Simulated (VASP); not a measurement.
# Li3Ga2: melt and quench, part 7 of 9

Wanted: a disordered model of Li3Ga2 and its electronic states. The start is a cell from a database of measured crystal structures.

VASP 6.6.1; PBEsol; plane waves and PAW (Ga, Li).

So far. Step 2 (Relax the host): The run ended after 6 ionic steps, 0.021 eV below its first step, once forces and stress met EDIFFG = -0.02.

## 6. Relax the last frame

Relaxing the last frame removes the thermal motion and shows the structure under it.

File INCAR:

```
SYSTEM = Li3Ga2
PREC = Normal
ENCUT = 300
EDIFF = 1E-05
NELM = 120
ISMEAR = 0
SIGMA = 0.05
LREAL = Auto
ALGO = Fast
GGA = PS
LORBIT = 11
LWAVE = .FALSE.
LCHARG = .FALSE.
NCORE = 4
IBRION = 2
NSW = 60
ISIF = 2
EDIFFG = -0.03
POTIM = 0.4
MAXMIX = 40
ISYM = 0
```

File POSCAR:

```
Li3Ga2
1.0
    4.4220494800      2.5530714600      9.4556652800
   -4.4220494800      2.5530714600      9.4556652800
    0.0000000000     -5.1061429200      9.4556652800
Ga Li
16 24
Direct
    0.0185070500      0.2224583400      0.0938883400
    0.9339002500      0.1732190900      0.7854166800
    0.9901593300      0.7917278900      0.0615507500
    0.2335167000      0.5199092900      0.5118572900
    0.6840923300      0.0684597200      0.0140036500
    0.5793502900      0.9169211700      0.6948997700
    0.7685330000      0.5730009300      0.0098312200
    0.5192900300      0.7502231400      0.6446407400
    0.6425666400      0.2527763300      0.2745075200
    0.2914468800      0.6198621000      0.8598124900
    0.4375636400      0.8568765200      0.3905871400
    0.4647633200      0.5855905900      0.1811056400
    0.7606961000      0.5238988200      0.4743363100
    0.0614177700      0.3246694700      0.7927045900
    0.8453727300      0.0263165000      0.4409172700
    0.7735468400      0.1726313100      0.6561858200
    0.3116545500      0.0092757000      0.9723097800
    0.6948567000      0.4325870400      0.3524750800
    0.0297625300      0.7784859300      0.6606721800
    0.0016802600      0.4358680800      0.5397197300
    0.3708614900      0.2213112900      0.0142541600
    0.3143463800      0.1182334200      0.4364220300
    0.2285230600      0.9370211000      0.8410897600
    0.6028462800      0.3822192300      0.7985779200
    0.0950751600      0.7167779700      0.2821635600
    0.4648576900      0.2509713200      0.6641038800
    0.3929759700      0.5497171900      0.6110147900
    0.0755857800      0.9171579800      0.7268081000
    0.0215988300      0.5440238300      0.9812550900
    0.6650229200      0.5239123900      0.8649095000
    0.7129942600      0.8844489700      0.3331602300
    0.6577149500      0.9101505500      0.8910769000
    0.0930632700      0.4644085700      0.2096448700
    0.3460783000      0.2145291700      0.5542834300
    0.2261631100      0.8438066200      0.3251746800
    0.0736406800      0.1356087900      0.3570063900
    0.9138465000      0.0666879700      0.0801494300
    0.4362467100      0.4118333300      0.1125438300
    0.7414980400      0.7212078300      0.1643179600
    0.8802783500      0.6636888600      0.6535315500
```

File KPOINTS:

```
Automatic mesh
0
Gamma
2 2 2
0 0 0
```

The projector-augmented-wave data sets are Ga and Li (PBE family, release 64).

Run with:

```console
mpirun -np 4 vasp_std
```

Log:

```text
[banner, memory and clock lines left out]
running    4 mpi-ranks, on    1 nodes
[...]
[... a notice as in an earlier step ...]

 LDA part: xc-table for (Slater+PW92), standard interpolation
 POSCAR, INCAR and KPOINTS ok, starting setup
[...]
entering main loop
       N       E                     dE             d eps       ncg     rms          rms(c)
DAV:   1     0.782464292729E+02    0.78246E+02   -0.16491E+04   912   0.621E+02
DAV:   2    -0.927694266056E+02   -0.17102E+03   -0.16103E+03  1066   0.102E+02
DAV:   3    -0.106131346328E+03   -0.13362E+02   -0.12966E+02  1152   0.279E+01
DAV:   4    -0.106452161828E+03   -0.32082E+00   -0.31866E+00  1128   0.480E+00
[...]
RMM:  11    -0.104241220283E+03   -0.65114E-04   -0.11212E-03   972   0.862E-02    0.272E-02
RMM:  12    -0.104241232696E+03   -0.12413E-04   -0.21283E-04   973   0.395E-02    0.106E-02
RMM:  13    -0.104241234149E+03   -0.14531E-05   -0.34552E-05   766   0.169E-02
   1 F= -.10424123E+03 E0= -.10423210E+03  d E =-.104241E+03
[... from here on, the cycles between the ionic steps are left out ...]
   2 F= -.10467607E+03 E0= -.10466684E+03  d E =-.434834E+00
   6 F= -.10581671E+03 E0= -.10580781E+03  d E =-.479662E+00
  11 F= -.10669105E+03 E0= -.10668480E+03  d E =-.196142E+00
  16 F= -.10702308E+03 E0= -.10701659E+03  d E =-.144351E+00
  21 F= -.10761642E+03 E0= -.10760973E+03  d E =-.121851E+00
  26 F= -.10816821E+03 E0= -.10816201E+03  d E =-.114409E+00
  31 F= -.10835799E+03 E0= -.10835082E+03  d E =-.376453E-01
  36 F= -.10845054E+03 E0= -.10844488E+03  d E =-.514715E-01
  41 F= -.10870771E+03 E0= -.10870200E+03  d E =-.780230E-01
  46 F= -.10897797E+03 E0= -.10896823E+03  d E =-.934658E-01
  51 F= -.10920214E+03 E0= -.10919281E+03  d E =-.502860E-01
  56 F= -.10931802E+03 E0= -.10930871E+03  d E =-.366103E-01
  59 F= -.10939252E+03 E0= -.10938381E+03  d E =-.303968E-01
  60 F= -.10942460E+03 E0= -.10941679E+03  d E =-.624754E-01
[...]
opt :  10.0882  next Energy=  -109.427614 (dE=-0.655E-01)
```

Run time: 10 min. Hardware: 4 MPI ranks of AMD EPYC 9R45, shared host; peak memory 0.73 GiB.

Parts of OUTCAR (step 6):

```text
 k-point     1 :       0.0000    0.0000    0.0000
  band No.  band energies     occupation
    ...
     30       0.9233      2.00000
     31       1.0484      2.00000
     32       1.2308      2.00000
     33       1.4226      2.00000
     34       1.5798      2.00000
     35       2.0191      0.02041
     36       2.2410      0.00000
     37       2.2683      0.00000
     38       2.5762      0.00000
     39       2.7193      0.00000
    ...

  Total       -0.8167899     -1.5963826     -3.7990723     -0.6795348      0.0830525     -0.1452848
  in kB       -2.0431067     -3.9931686     -9.5029453     -1.6997786      0.2077463     -0.3634132
  external PRESSURE =      -5.1797402 kB  Pullay stress =       0.0000000 kB

 POSITION                                       TOTAL-FORCE (eV/Angst)
 -----------------------------------------------------------------------------------
      3.31365      2.34301     13.28145         0.021450      0.076265     -0.098462
      3.12456     -0.26278     18.06545         0.021241      0.033995      0.066226
      0.90589      3.66991     17.93159         0.000881      0.040499      0.020634
     -1.24167     -0.22677     12.42183        -0.016885     -0.050409      0.009731
      3.19623     -2.79521     16.82348         0.014991      0.025248      0.078827
     -1.12769     -0.19650     20.83372        -0.006187      0.012500     -0.021537
      1.06611     -1.64663     21.85459        -0.015681      0.036617     -0.006283
     -1.21997     -0.07853     17.89458        -0.013822     -0.017299     -0.028772
      1.20410      0.85880     11.15801        -0.067719      0.100352      0.032269
     -1.24331     -2.63905     16.99384         0.045952     -0.037385      0.019451
     -1.48068      2.21082     16.22206         0.048459      0.094484      0.015512
     -1.12361      2.15604     11.33353        -0.052981      0.047570     -0.142798
      0.89364      1.22897     16.75555         0.027447     -0.057688      0.042156
     -1.21209     -2.76946     11.31124        -0.019373     -0.013489      0.047717
[...]
-----------------------------------------------------------------------------------
    total drift:                               -0.007325     -0.007812     -0.003343

  FREE ENERGIE OF THE ION-ELECTRON SYSTEM (eV)
  ---------------------------------------------------
  free  energy   TOTEN  =      -109.4245976238 eV

  energy  without entropy=     -109.4089732573  energy(sigma->0) =     -109.41678544

[... 1 part as in an earlier step ...]

[... 15 further parts left out ...]
[key lines of the parts left out:]
E-fermi :   1.9371
```

Step by step (22 of 60):

| step | energy less that of the first step (eV) | largest force (eV/Å) |
| --- | --- | --- |
| 1 | 0.0000 | 1.3360 |
| 4 | -1.0958 | 0.8090 |
| 7 | -1.7795 | 0.4695 |
| 9 | -2.1688 | 0.3292 |
| 12 | -2.4894 | 0.4304 |
| 15 | -2.7636 | 0.2210 |
| 18 | -2.9400 | 0.2959 |
| 21 | -3.3752 | 0.4833 |
| 23 | -3.6454 | 0.2915 |
| 26 | -3.9270 | 0.2564 |
| 29 | -4.0639 | 0.1246 |
| 32 | -4.1200 | 0.1457 |
| 35 | -4.1951 | 0.1394 |
| 38 | -4.2871 | 0.2027 |
| 40 | -4.3885 | 0.3035 |
| 43 | -4.6123 | 0.2122 |
| 46 | -4.7367 | 0.2845 |
| 49 | -4.8952 | 0.1380 |
| 52 | -4.9812 | 0.1634 |
| 54 | -5.0402 | 0.1690 |
| 57 | -5.1075 | 0.1085 |
| 60 | -5.1834 | 0.1596 |

The atoms that moved most (Å):

```csv
atom,dx,dy,dz,length
Li20,0.712,1.778,0.314,1.941
Li36,-1.089,-1.245,0.548,1.743
Li32,-0.142,-1.709,-0.050,1.716
Ga16,0.366,-1.393,-0.915,1.706
Li29,1.051,0.849,-0.581,1.471
Li38,0.985,-0.473,-0.584,1.238
Li25,-0.726,0.338,0.934,1.230
Li40,0.113,0.357,-1.148,1.208
```

Final coordinates:

```xyz
40
Lattice="4.4220 2.5531 9.4557 -4.4220 2.5531 9.4557 0.0000 -5.1061 9.4557" Properties=species:S:1:pos:R:3 pbc="T T T"
Ga   -1.1084   -0.2101    3.8258
Ga    3.1246   -0.2628   18.0654
Ga    0.9059    3.6699   17.9316
Ga   -1.2417   -0.2268   12.4218
Ga    3.1962    2.3109    7.3678
Ga   -1.1277   -0.1965   20.8337
Ga    1.0661    3.4595   12.3989
Ga   -1.2200   -0.0785   17.8946
Ga    1.2041    0.8588   11.1580
Ga   -1.2433   -2.6391   16.9938
Ga   -1.4807    2.2108   16.2221
Ga   -1.1236    2.1560   11.3335
Ga    0.8936    1.2290   16.7555
Ga   -1.2121   -2.7695   11.3112
Ga    3.2257   -0.2057   12.5019
Ga    3.0236   -2.3276   14.2361
Li    1.0037   -4.0189   12.2975
Li    0.9220    1.1536   13.9315
Li   -3.4863   -1.6220   13.0310
Li   -1.2080    0.1396    9.5546
Li    0.9779    1.2602    5.7823
Li    0.8450   -1.4650    7.6734
Li   -2.8839   -1.7254   19.0873
Li    1.0172   -1.3675   16.4911
Li   -3.4749    0.9699   11.2788
Li    0.9668   -1.4428   12.9925
Li   -1.1247   -0.1994   15.1703
Li   -3.5063   -1.4578   16.3140
Li   -1.2587   -2.7175   14.0459
Li    0.6162   -1.6424   19.1375
Li   -1.2111    2.2982   19.0494
Li   -1.2586   -2.2561   23.2009
Li   -1.3824    0.0222    6.6439
Li    0.9760   -1.6624   10.3081
Li   -3.3316    1.0541   14.0507
Li   -1.3633   -2.5336    5.9023
Li    3.2248    2.4996   10.1479
Li    1.0926    1.1177    8.4998
Li    0.7797    3.7215   15.2137
Li    1.0711    0.9618   19.6306
```

The run used up its steps with a largest force of 0.16 eV/Å at its last finished step, so it is continued.

(Part 7 of 9 ends here.)

[Lines on the potential files, build, host, timing and source positions are cut from VASP's logs without a mark.]

[Logs are printed without paths, hosts, clocks, repeated set-up lines and the standing remarks that a program may print on its own settings, such as how far it seeks lower states.]

[Hosts, paths, dates, database ids (printed as entryN), source tags and the programs' standing remarks are cut or masked in the printed files.]

[Runs that stopped without an error message from VASP are left out.]
